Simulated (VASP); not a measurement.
Set up this calculation in VASP 6.6.1, as the native input.

| Item | Value |
| --- | --- |
| Task | G0W0 quasiparticle levels |
| Functional | PBE |
| Potentials or basis | VASP PAW PBE potentials, release 64 (Ga_d_GW, As_GW) |
| Cutoff | 500 eV |
| k mesh | 2 × 2 × 2 |
| Occupations | gaussian, width 0.01 eV |
| Spin | no spin polarisation |
| Dipole correction | no |
| GW scheme | G0W0 |
| GW iterations | 1 |
| Cutoff of the response function | 100 |
| Frequency points | 48 |
| Empty bands | 36 |
| Further INCAR settings | ALGO = EVGW0; EDIFF = 1e-08; NBANDS = 45 |

GaAs:

```
Ga As
1.0
     0.00000    2.82700    2.82700
     2.82700    0.00000    2.82700
     2.82700    2.82700    0.00000
Ga As
1 1
Cartesian
  0.0000 0.0000 0.0000
  1.4135 1.4135 1.4135
```

The input as run:

POSCAR

```
GaAs
1.0
    0.0000000000      2.8270000000      2.8270000000
    2.8270000000      0.0000000000      2.8270000000
    2.8270000000      2.8270000000      0.0000000000
Ga As
1 1
Direct
    0.0000000000      0.0000000000      0.0000000000
    0.2500000000      0.2500000000      0.2500000000
```

INCAR.step1

```
SYSTEM = GaAs
PREC = Accurate
ENCUT = 500
EDIFF = 1E-8
ISMEAR = 0
SIGMA = 0.01
LREAL = .False.
LASPH = .True.
NELM = 80
ALGO = Normal
LWAVE = .True.
LCHARG = .False.
GGA = PE
```

INCAR.step2

```
SYSTEM = GaAs
PREC = Accurate
ENCUT = 500
EDIFF = 1E-8
ISMEAR = 0
SIGMA = 0.01
LREAL = .False.
LASPH = .True.
NELM = 1
ALGO = Exact
LWAVE = .True.
LCHARG = .False.
GGA = PE
NBANDS = 45
LOPTICS = .True.
ISTART = 1
```

INCAR.step3

```
SYSTEM = GaAs
PREC = Accurate
ENCUT = 500
EDIFF = 1E-8
ISMEAR = 0
SIGMA = 0.01
LREAL = .False.
LASPH = .True.
ALGO = EVGW0
LWAVE = .False.
LCHARG = .False.
GGA = PE
NELMGW = 1
NBANDS = 45
ENCUTGW = 100.0
NOMEGA = 48
PRECFOCK = Fast
ISTART = 1
NBANDSGW = 17
```

KPOINTS

```
regular mesh
0
Gamma
  2 2 2
  0 0 0
```

Potentials or basis: VASP PAW PBE potentials, release 64 (Ga_d_GW, As_GW).

The run is started by

```console
$ cat potpaw_PBE.64/Ga_d_GW/POTCAR potpaw_PBE.64/As_GW/POTCAR > POTCAR
$ cp INCAR.step1 INCAR
$ mpirun -np 1 vasp_std > vasp.out
$ cp INCAR.step2 INCAR
$ mpirun -np 1 vasp_std > vasp.out
$ cp INCAR.step3 INCAR
$ mpirun -np 1 vasp_std > vasp.out
```

Results of the run:

| Property | Result |
| --- | --- |
| Band gap on the k mesh, mean-field level | 0.44 eV, direct |
| Quasiparticle gap | 1.37 eV |
| Least direct quasiparticle gap | 1.48 eV |

Caveat: the k points lie up to 0.96 Å⁻¹ apart; screening cutoff and mesh are small and nothing is extrapolated, so the quasiparticle values aren't converged.

Run time: 14 s on 1 thread of Intel(R) Xeon(R) 6975P-C (Granite Rapids) (shared host), peak memory 0.27 GiB.

A second look at the settings:

There is a warning in the output of the VASP run above:

```
Automatic setting of frequency mesh for GW failed. Frequency mesh
properly not suitable for determining QP energies. Consider
increasing number of kpoints.
```

The frequency grid, with NOMEGA = 48 and OMEGAMAX left to VASP, is too coarse for a Kohn–Sham gap of 0.44 eV. The warning speaks of k-points, but it appears when OMEGAMAX/NOMEGA is more than about half the Kohn–Sham gap, and a denser frequency grid ends it on the same k mesh.

The run was repeated with these lines in the INCAR, and nothing else changed:

```
NOMEGA = 160
OMEGAMAX = 30
```

The warning no longer appears. A third run, with NOMEGA = 256, tests whether that is enough.

|  | first run | second run | third run |
| --- | --- | --- | --- |
| quasiparticle gap (eV) | 1.37 | 1.35 | 1.34 |
| least direct quasiparticle gap (eV) | 1.48 | 1.44 | 1.52 |

Here the coarse grid did little harm: the three values of the gap lie within 0.03 eV, and those of the direct gap within 0.08 eV. That could only be known by checking. The k mesh, the bands and the response cutoff are unchanged, so this says nothing about their convergence.

All runs used VASP 6.6.1, the later ones in a build with local bug fixes that don't change this comparison. The second took 23 s on one core of an Intel Xeon Platinum 8259CL, on a shared host.
